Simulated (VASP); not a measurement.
# CdS: GW0, energies updated in G, by functional

CdS, Fm-3m (no. 225), 2 atoms in the cell.

| Functional | Quasiparticle gap on the mesh (eV) | Gap of the starting point on the mesh (eV) | Quasiparticle gap at the zone centre (eV) | Starting gap at the zone centre (eV) | Correction of the gap between the band edges on the mesh (eV) |
|---|---|---|---|---|---|
| PBE | 0.90 | 0.21 | 2.23 | 1.52 | 0.69 |
| r2SCAN | 1.16 | 0.70 | 2.52 | 2.16 | 0.46 |
| HSE06 | 1.38 | 1.23 | 2.72 | 2.58 | 0.15 |
| PBE0 | 1.55 | 1.94 | 2.89 | 3.30 | -0.40 |
| SCAN | 1.11 | 0.59 | 2.47 | 2.09 | 0.52 |
| B3LYP | 1.30 | 1.49 | 2.70 | 2.93 | -0.19 |

Limits: this is another structure than the stable one of the compound; the gaps are those between levels on the mesh, so a band edge that lies off it isn't seen.

## Input of the first row

INCAR.step1:
```
SYSTEM = CdS
ALGO = Normal
EDIFF = 1E-8
ENCUT = 300
GGA = PE
ISMEAR = 0
KPAR = 4
LASPH = .TRUE.
LCHARG = .FALSE.
LREAL = .FALSE.
LWAVE = .TRUE.
NELM = 150
PREC = Accurate
SIGMA = 0.05
```

INCAR.step2, as INCAR.step1 but for:
```
- ALGO = Normal
- NELM = 150
+ ALGO = Exact
+ ISTART = 1
+ LOPTICS = .TRUE.
+ NBANDS = 200
+ NELM = 1
```

INCAR.step3:
```
SYSTEM = CdS
ALGO = EVGW0
ENCUT = 300
ENCUTGW = 160
GGA = PE
ISMEAR = 0
ISTART = 1
KPAR = 4
LASPH = .TRUE.
LCHARG = .FALSE.
LREAL = .FALSE.
LWAVE = .FALSE.
NBANDS = 200
NBANDSGW = 17
NELMGW = 4
NOMEGA = 48
PREC = Accurate
PRECFOCK = Fast
SIGMA = 0.05
```

KPOINTS:
```
k-points
0
Gamma
  4 4 4
```

POSCAR:
```
CdS
1.0
    0.0000000000      2.7532440000      2.7532440000
    2.7532440000      0.0000000000      2.7532440000
    2.7532440000      2.7532440000      0.0000000000
Cd S
1 1
Direct
    0.0000000000      0.0000000000      0.0000000000
    0.5000000000      0.5000000000      0.5000000000
```

Commands (each step's output is kept before the next begins):
```
cat potpaw_PBE.64/Cd_GW/POTCAR potpaw_PBE.64/S_GW/POTCAR > POTCAR
cp INCAR.step1 INCAR
mpirun -np 4 vasp_std > vasp.out
cp INCAR.step2 INCAR
mpirun -np 4 vasp_std > vasp.out
cp INCAR.step3 INCAR
mpirun -np 4 vasp_std > vasp.out
```

Changes of row 5 against the first:
```
(all steps)
- GGA = PE
+ METAGGA = SCAN
+ LMIXTAU = True
```

VASP 6.6.1 took 227 s on 4 cores (AMD EPYC 7R43 (Zen 3)), a shared host.

Follow-up:

The output of some of the VASP runs behind these results holds a warning:

```
Automatic setting of frequency mesh for GW failed. Frequency mesh
properly not suitable for determining QP energies. Consider
increasing number of kpoints.
```

The frequency grid is too coarse. The warning speaks of k-points, but it appears when OMEGAMAX/NOMEGA is more than about half the Kohn–Sham gap, and a denser frequency grid ends it on the same k mesh.

The runs in the next table were repeated with the change shown and all else as before, and then once more to test whether that is enough. The warning no longer appears. No other runs are compared here.

| run | change | quantity | first run | second run | third run |
| --- | --- | --- | --- | --- | --- |
| CdS, SCAN, 4×4×4 mesh | NOMEGA 48 → 112, OMEGAMAX default → 30, then NOMEGA 208 | quasiparticle gap (eV) | 1.11 | 1.17 | 1.16 |
| CdS, PBE, 4×4×4 mesh | NOMEGA 48 → 320, OMEGAMAX default → 30, then NOMEGA 480 | quasiparticle gap (eV) | 0.90 | 0.94 | 0.93 |

The first change moves the values by up to 0.06 eV, and the next by up to 0.01 eV, which is a guide to the uncertainty that this setting still leaves. The k mesh, the bands and the response cutoff are unchanged, so this says nothing about their convergence.

All runs used VASP 6.6.1, the later ones in a build with local bug fixes that don't change this comparison. The second runs took 6.9 min to 9.6 min each on one core of an Intel Xeon, on a shared host.
